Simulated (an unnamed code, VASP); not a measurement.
**Ge in two plane-wave programs**

Aim: how closely do two programs agree when they are given the same cell, functional and k mesh? The cell is taken from a series of runs on this material, whose earlier steps may have relaxed, scaled, displaced or heated it; both programs get it as it stands.

Main program and level: unnamed code; plane waves, with VASP 6.6.1 beside it; PBE.

## 1. The starting structure

The cell holds 2 atoms: 2 Ge. Its edges and angles: a = 4.043 Å, b = 4.043 Å, c = 25.160 Å, α = 90.0°, β = 90.0°, γ = 120.0°. Vacuum lies along c.

## 2. VASP: zone-centre phonons, PBE

Second derivatives magnify differences that forces hide, and they need a tight electronic threshold.

Lines of VASP's logs that name or quote its potential files are left out.

INCAR reads:

```
SYSTEM = Ge
PREC = Accurate
ENCUT = 500
EDIFF = 1E-08
NELM = 120
ISMEAR = 1
SIGMA = 0.15
LREAL = .FALSE.
ALGO = Normal
GGA = PE
NBANDS = 20
LORBIT = 11
LWAVE = .FALSE.
LCHARG = .FALSE.
ISIF = 2
LDIPOL = .TRUE.
IDIPOL = 3
DIPOL = 0.5 0.5 0.397
LVHAR = .TRUE.
IBRION = 8
LASPH = .TRUE.
GGA_COMPAT = .FALSE.
NELMDL = -8
KPAR = 2
```

POSCAR reads:

```
Ge
1.0
    4.0432506700      0.0000000000      0.0000000000
   -2.0216253350      3.5015577941      0.0000000000
    0.0000000000      0.0000000000     25.1600000000
Ge
2
Direct
    0.3333333333      0.6666666667      0.4109326617
    0.6666666667      0.3333333333      0.3839798979
```

KPOINTS reads:

```
Automatic mesh
0
Gamma
12 12 1
0 0 0
```

The projector-augmented-wave data sets are Ge_d (PBE family, release 64).

On the command line:

```
$ mpirun -np 2 vasp_std
```

Numbers of over 12 decimals in the logs are rounded to 6 here.

The log of the run:

```text
[banner, memory and clock lines left out]
running    2 mpi-ranks, on    1 nodes
 distrk:  each k-point on    1 cores,    2 groups
 distr:  one band on    1 cores,    1 groups

 POSCAR found type information on POSCAR Ge
 POSCAR found :  1 types and       2 ions
 LDA part: xc-table for (Slater+PW92), standard interpolation
 POSCAR, INCAR and KPOINTS ok, starting setup
 FFT: planning ... GRIDC
 FFT: planning ... GRID_SOFT
 FFT: planning ... GRID
 WAVECAR not read
 entering main loop
       N       E                     dE             d eps       ncg     rms          rms(c)
DAV:   1     0.154153914474E+03    0.15415E+03   -0.13708E+04   912   0.138E+03
DAV:   2     0.887189284639E+01   -0.14528E+03   -0.14210E+03  1024   0.270E+02
DAV:   3    -0.749223633520E+01   -0.16364E+02   -0.16316E+02   964   0.114E+02
DAV:   4    -0.820268575882E+01   -0.71045E+00   -0.70987E+00   980   0.277E+01
DAV:   5    -0.823626745073E+01   -0.33582E-01   -0.33581E-01  1036   0.565E+00
DAV:   6    -0.823746714995E+01   -0.11997E-02   -0.11997E-02  1108   0.918E-01
DAV:   7    -0.823749733394E+01   -0.30184E-04   -0.30184E-04  1096   0.140E-01
DAV:   8    -0.823749849959E+01   -0.11657E-05   -0.11660E-05  1144   0.272E-02    0.285E+00
DAV:   9    -0.814316107093E+01    0.94337E-01   -0.44547E-02  1092   0.289E+00    0.168E+00
DAV:  10    -0.807879938590E+01    0.64362E-01   -0.14100E-01  1040   0.416E+00    0.171E-01
DAV:  11    -0.807837876156E+01    0.42062E-03   -0.18939E-02   900   0.177E+00    0.886E-02
DAV:  12    -0.807741803048E+01    0.96073E-03   -0.15039E-03  1100   0.390E-01    0.503E-02
DAV:  13    -0.807716347224E+01    0.25456E-03   -0.36048E-04   872   0.105E-01    0.217E-02
DAV:  14    -0.807704736702E+01    0.11611E-03   -0.14178E-04   908   0.667E-02    0.163E-02
[...]
DAV:  20    -0.807790730064E+01   -0.36833E-05   -0.48629E-07  1020   0.118E-02    0.106E-03
DAV:  21    -0.807791920190E+01   -0.11901E-04   -0.45934E-07   720   0.314E-03    0.370E-04
DAV:  22    -0.807792442131E+01   -0.52194E-05   -0.17574E-07   788   0.213E-03    0.339E-04
DAV:  23    -0.807792606068E+01   -0.16394E-05   -0.40952E-08   756   0.124E-03    0.220E-04
DAV:  24    -0.807792633246E+01   -0.27178E-06   -0.10242E-08   788   0.154E-03    0.613E-05
DAV:  25    -0.807792642167E+01   -0.89208E-07   -0.66941E-10   696   0.458E-04    0.400E-05
DAV:  26    -0.807792648510E+01   -0.63435E-07   -0.42981E-10   720   0.236E-04    0.133E-05
DAV:  27    -0.807792648791E+01   -0.28112E-08    0.67916E-10   680   0.133E-04
   1 F= -.80779265E+01 E0= -.80775356E+01  d E =-.117266E-02
 Linear response reoptimize wavefunctions to high precision
DAV:   1    -0.807792649308E+01   -0.51659E-08    0.68465E-10   672   0.773E-05
DAV:   2    -0.807792649302E+01    0.61846E-10    0.75284E-10   616   0.420E-05
 Linear response DOF=           2
 Linear response progress:
  Degree of freedom:   1/  2
       N       E                     dE             d eps       ncg     rms          rms(c)
RMM:   1    -0.187110343953E+00   -0.18711E+00    0.72173E+00  3635   0.425E+01
RMM:   2    -0.194331776416E+00   -0.72214E-02   -0.16810E-02  4812   0.116E+00    0.733E-02
RMM:   3    -0.194508583378E+00   -0.17681E-03   -0.16617E-03  5237   0.435E-01    0.428E-02
RMM:   4    -0.194562005296E+00   -0.53422E-04   -0.19586E-04  5333   0.146E-01    0.583E-03
RMM:   5    -0.194582302050E+00   -0.20297E-04   -0.58731E-05  5636   0.565E-02    0.236E-03
RMM:   6    -0.194594086827E+00   -0.11785E-04   -0.26088E-05  5792   0.201E-02    0.599E-04
RMM:   7    -0.194593821415E+00    0.26541E-06   -0.18102E-06  5899   0.824E-03    0.322E-04
RMM:   8    -0.194594566148E+00   -0.74473E-06    0.65275E-07  5891   0.334E-03    0.505E-05
RMM:   9    -0.194594876456E+00   -0.31031E-06   -0.25851E-07  6134   0.147E-03    0.438E-05
RMM:  10    -0.194595090811E+00   -0.21436E-06   -0.14073E-06  6005   0.629E-04    0.417E-05
RMM:  11    -0.194594743641E+00    0.34717E-06   -0.12689E-06  5868   0.325E-04    0.839E-05
RMM:  12    -0.194595559468E+00   -0.81583E-06   -0.59189E-07  5644   0.208E-04    0.748E-06
RMM:  13    -0.194595538176E+00    0.21292E-07   -0.40710E-07  6098   0.103E-04    0.278E-06
RMM:  14    -0.194595507100E+00    0.31075E-07   -0.23526E-07  6097   0.581E-05    0.117E-06
RMM:  15    -0.194595505869E+00    0.12310E-08   -0.11030E-07  5861   0.393E-05    0.194E-06
RMM:  16    -0.194595492274E+00    0.13595E-07   -0.37015E-08  5982   0.290E-05    0.428E-07
RMM:  17    -0.194595484184E+00    0.80900E-08    0.83482E-09  5801   0.237E-05    0.852E-07
 first order change of Fermi-energy  -0.34201E-04
 force on displaced ion       1 direction 1 : -10.475   0.000  -0.000
 Linear response progress:
  Degree of freedom:   2/  2
       N       E                     dE             d eps       ncg     rms          rms(c)
RMM:   1    -0.204943460560E+00   -0.20494E+00    0.86934E+00   767   0.519E+01
RMM:   2    -0.200973937568E+00    0.39695E-02   -0.54156E-02  1239   0.469E+00    0.255E-01
RMM:   3    -0.197123017654E+00    0.38509E-02   -0.19004E-02  1278   0.146E+00    0.682E-02
RMM:   4    -0.197586744428E+00   -0.46373E-03   -0.31327E-03  1330   0.551E-01    0.469E-02
RMM:   5    -0.197619405642E+00   -0.32661E-04   -0.69350E-04  1495   0.239E-01    0.210E-02
RMM:   6    -0.197845533684E+00   -0.22613E-03   -0.77123E-05  1319   0.948E-02    0.109E-02
RMM:   7    -0.198042068291E+00   -0.19653E-03   -0.39803E-05  1497   0.447E-02    0.565E-03
RMM:   8    -0.198135305941E+00   -0.93238E-04   -0.16931E-05  1351   0.179E-02    0.277E-03
RMM:   9    -0.198161960794E+00   -0.26655E-04   -0.11519E-05  1566   0.981E-03    0.149E-03
RMM:  10    -0.198163305018E+00   -0.13442E-05   -0.76537E-06  1325   0.693E-03    0.733E-04
RMM:  11    -0.198162214667E+00    0.10904E-05   -0.26510E-06  1372   0.364E-03    0.416E-04
RMM:  12    -0.198157784619E+00    0.44300E-05   -0.50551E-07  1333   0.273E-03    0.216E-04
RMM:  13    -0.198153363454E+00    0.44212E-05   -0.31278E-07  1327   0.193E-03    0.842E-05
RMM:  14    -0.198151675777E+00    0.16877E-05   -0.24855E-08  1542   0.622E-04    0.458E-05
RMM:  15    -0.198150563842E+00    0.11119E-05   -0.20721E-09  1382   0.332E-04    0.215E-05
RMM:  16    -0.198150712695E+00   -0.14885E-06   -0.16163E-08  1458   0.203E-04    0.148E-05
RMM:  17    -0.198151086655E+00   -0.37396E-06   -0.84546E-09  1507   0.984E-05    0.766E-06
RMM:  18    -0.198151708315E+00   -0.62166E-06   -0.19793E-08  1417   0.963E-05    0.743E-06
RMM:  19    -0.198151968997E+00   -0.26068E-06   -0.54108E-09  1338   0.109E-04    0.560E-06
RMM:  20    -0.198152225598E+00   -0.25660E-06   -0.11128E-08  1367   0.706E-05    0.133E-06
RMM:  21    -0.198152267253E+00   -0.41655E-07   -0.73053E-09  1521   0.380E-05    0.722E-07
RMM:  22    -0.198152288340E+00   -0.21088E-07   -0.22066E-09  1439   0.227E-05    0.522E-07
RMM:  23    -0.198152292508E+00   -0.41680E-08   -0.30876E-09  1449   0.198E-05    0.261E-07
 first order change of Fermi-energy  -0.11886E+00
 force on displaced ion       1 direction 3 :   0.000   0.000  -3.803
 Linear response finished
```

Parts of OUTCAR (step 2):

```text
ion  position               nearest neighbor table
   1  0.333  0.667  0.411-   2 2.43   2 2.43   2 2.43
   2  0.667  0.333  0.384-   1 2.43   1 2.43   1 2.43

  LATTYP: Found a hexagonal cell.
 ALAT       =     4.0432506700
 C/A-ratio  =     6.2227158426

 Subroutine GETGRP returns: Found 12 space group operations
 (whereof  6 operations were pure point group operations)

The static configuration has the point symmetry C_3v.
 The point group associated with its full space group is D_3d.

 Found     19 irreducible k-points:

   k-points           NKPTS =     19   k-points in BZ     NKDIM =     19   number of bands    NBANDS=     20

   dimension x,y,z NGX =    30 NGY =   30 NGZ =  192
   dimension x,y,z NGXF=    60 NGYF=   60 NGZF=  384

   ENCUT  =  500.0 eV  36.75 Ry    6.06 a.u.   7.37  7.37 45.87*2*pi/ulx,y,z

   NELECT =      28.0000    total number of electrons

 k-points in reciprocal lattice and weights: Automatic mesh
   0.00000000  0.00000000  0.00000000       0.007
   0.08333333 -0.00000000  0.00000000       0.042
   0.16666667 -0.00000000  0.00000000       0.042
   0.25000000  0.00000000  0.00000000       0.042
   0.33333333  0.00000000  0.00000000       0.042
   0.41666667  0.00000000  0.00000000       0.042
   0.50000000  0.00000000  0.00000000       0.021
   0.08333333  0.08333333  0.00000000       0.042
   0.16666667  0.08333333  0.00000000       0.083
[...]
0.33333333  0.25000000  0.00000000       0.083
   0.33333333  0.33333333  0.00000000       0.014

 dipolmoment           0.000000      0.000000     -0.000000 electrons x Angstroem

 average (electrostatic) potential at core
       1 -82.3651       2 -82.3651

  Total       -0.0391534     -0.0391534     -0.0282533      0.0000000      0.0000000      0.0000000
  in kB       -0.1761075     -0.1761075     -0.1270798      0.0000000      0.0000000      0.0000000
  external PRESSURE =      -0.1597649 kB  Pullay stress =       0.0000000 kB

  energy-cutoff  :      500.00
  volume of cell :      356.21
      direct lattice vectors                 reciprocal lattice vectors
     4.043250670  0.000000000  0.000000000     0.247325749  0.142793588  0.000000000
    -2.021625335  3.501557794  0.000000000     0.000000000  0.285587175  0.000000000
     0.000000000  0.000000000 25.160000000     0.000000000  0.000000000  0.039745628

 POSITION                                       TOTAL-FORCE (eV/Angst)
 -----------------------------------------------------------------------------------
     -0.00000      2.33437     10.33907        -0.000000     -0.000000      0.002840
      2.02163      1.16719      9.66093         0.000000      0.000000     -0.002840
 -----------------------------------------------------------------------------------
    total drift:                               -0.000000     -0.000000     -0.000173

 Eigenvectors and eigenvalues of the dynamical matrix
 ----------------------------------------------------

   1 f  =    8.397407 THz    52.762467 2PiTHz  280.107362 cm-1    34.728871 meV
             X         Y         Z           dx          dy          dz
     -0.000000  2.334372 10.339066    -0.000000   -0.707107   -0.000000
      2.021625  1.167186  9.660934     0.000000    0.707107    0.000000

   2 f  =    8.397407 THz    52.762467 2PiTHz  280.107362 cm-1    34.728871 meV
             X         Y         Z           dx          dy          dz
     -0.000000  2.334372 10.339066     0.707107   -0.000000   -0.000000
      2.021625  1.167186  9.660934    -0.707107    0.000000    0.000000

   3 f  =    5.059910 THz    31.792350 2PiTHz  168.780416 cm-1    20.926095 meV
             X         Y         Z           dx          dy          dz
     -0.000000  2.334372 10.339066     0.000000    0.000000   -0.707107
      2.021625  1.167186  9.660934     0.000000    0.000000    0.707107

   4 f  =    0.000000 THz     0.000001 2PiTHz    0.000005 cm-1     0.000001 meV
             X         Y         Z           dx          dy          dz
     -0.000000  2.334372 10.339066     0.000000   -0.000000    0.707107
      2.021625  1.167186  9.660934     0.000000    0.000000    0.707107

   5 f  =    0.000000 THz     0.000001 2PiTHz    0.000004 cm-1     0.000000 meV
             X         Y         Z           dx          dy          dz
     -0.000000  2.334372 10.339066     0.223607   -0.670820   -0.000000
      2.021625  1.167186  9.660934     0.223607   -0.670820    0.000000

   6 f  =    0.000000 THz     0.000000 2PiTHz    0.000001 cm-1     0.000000 meV
             X         Y         Z           dx          dy          dz
     -0.000000  2.334372 10.339066     0.670820    0.223607    0.000000
      2.021625  1.167186  9.660934     0.670820    0.223607    0.000000

 ELASTIC MODULI CONTR FROM IONIC RELAXATION (kBar)
 Direction    XX          YY          ZZ          XY          YZ          ZX
 --------------------------------------------------------------------------------
 XX        -307.9053   -274.6249   -301.2882     -0.0000    -14.8595     -0.0000
 YY        -274.6249   -307.9053   -301.2882      0.0000     14.8595      0.0000
 ZZ        -301.2882   -301.2882   -311.6563     -0.0000      0.0000      0.0000
 XY          -0.0000      0.0000     -0.0000    -16.6402     -0.0000    -19.7323
 YZ         -14.8595     14.8595      0.0000     -0.0000    -13.2694     -0.0000
 ZX          -0.0000      0.0000      0.0000    -19.7323     -0.0000    -23.3990
 --------------------------------------------------------------------------------

 vacuum level on the upper side and lower side of the slab         1.167         1.167
```

Energies printed during the response cycles are not total energies of the cell.

## Rerun: the dipole correction in a response run

The input of VASP's phonon run in step 2 combines linear response (IBRION = 8) with the dipole correction (LDIPOL). VASP doesn't warn of that, but in this version the combination can spoil the modes that move atoms along the normal.

The rerun leaves the dipole correction out. Changes to INCAR:

```diff
-LDIPOL = .TRUE.
-IDIPOL = 3
-DIPOL = 0.5 0.5 0.397
-LVHAR = .TRUE.
-KPAR = 2
+KPAR = 4
```

KPAR shares the k points among the ranks. The runs of the test:

| run | LDIPOL |
| --- | --- |
| first run | on |
| rerun | off |
| finite displacements | on |

The modes in cm⁻¹, with imaginary ones negative and each column sorted, so that a row need not be the same vibration throughout:

| no. | first run | rerun | finite displacements |
| --- | --- | --- | --- |
| 1 | 0.0 | 0.0 | 0.0 |
| 2 | 0.0 | 0.0 | 0.0 |
| 3 | 0.0 | 0.0 | 0.0 |
| 4 | 168.8 | 167.9 | 168.1 |
| 5 | 280.1 | 280.1 | 280.2 |
| 6 | 280.1 | 280.1 | 280.2 |

Finite displacements (IBRION = 6) are an independent check, and do work with the dipole correction. Row by row, the rerun and that check differ by at most 0.2 cm⁻¹. The first run was on 2 MPI ranks of Intel Xeon Platinum 8259CL at 2.50GHz (Skylake/Cascade Lake), shared host. The new runs used another build of VASP 6.6.1, on 4 MPI ranks of AMD EPYC (Zen 4) in a virtual machine, shared host.

Row by row, the first run and the rerun differ by at most 0.9 cm⁻¹. The other numbers above are still those of the first settings.

(Continued in part 2 of 2.)

[Lines on the potential files, build, host, timing and source positions are cut from VASP's logs without a mark.]

[Logs are printed without paths, hosts, clocks, repeated set-up lines and the standing remarks that a program may print on its own settings, such as how far it seeks lower states.]

[Hosts, paths, dates, database ids (printed as entryN), source tags and the programs' standing remarks are cut or masked in the printed files.]

[VASP runs that did not converge can be left out without a line of their own.]
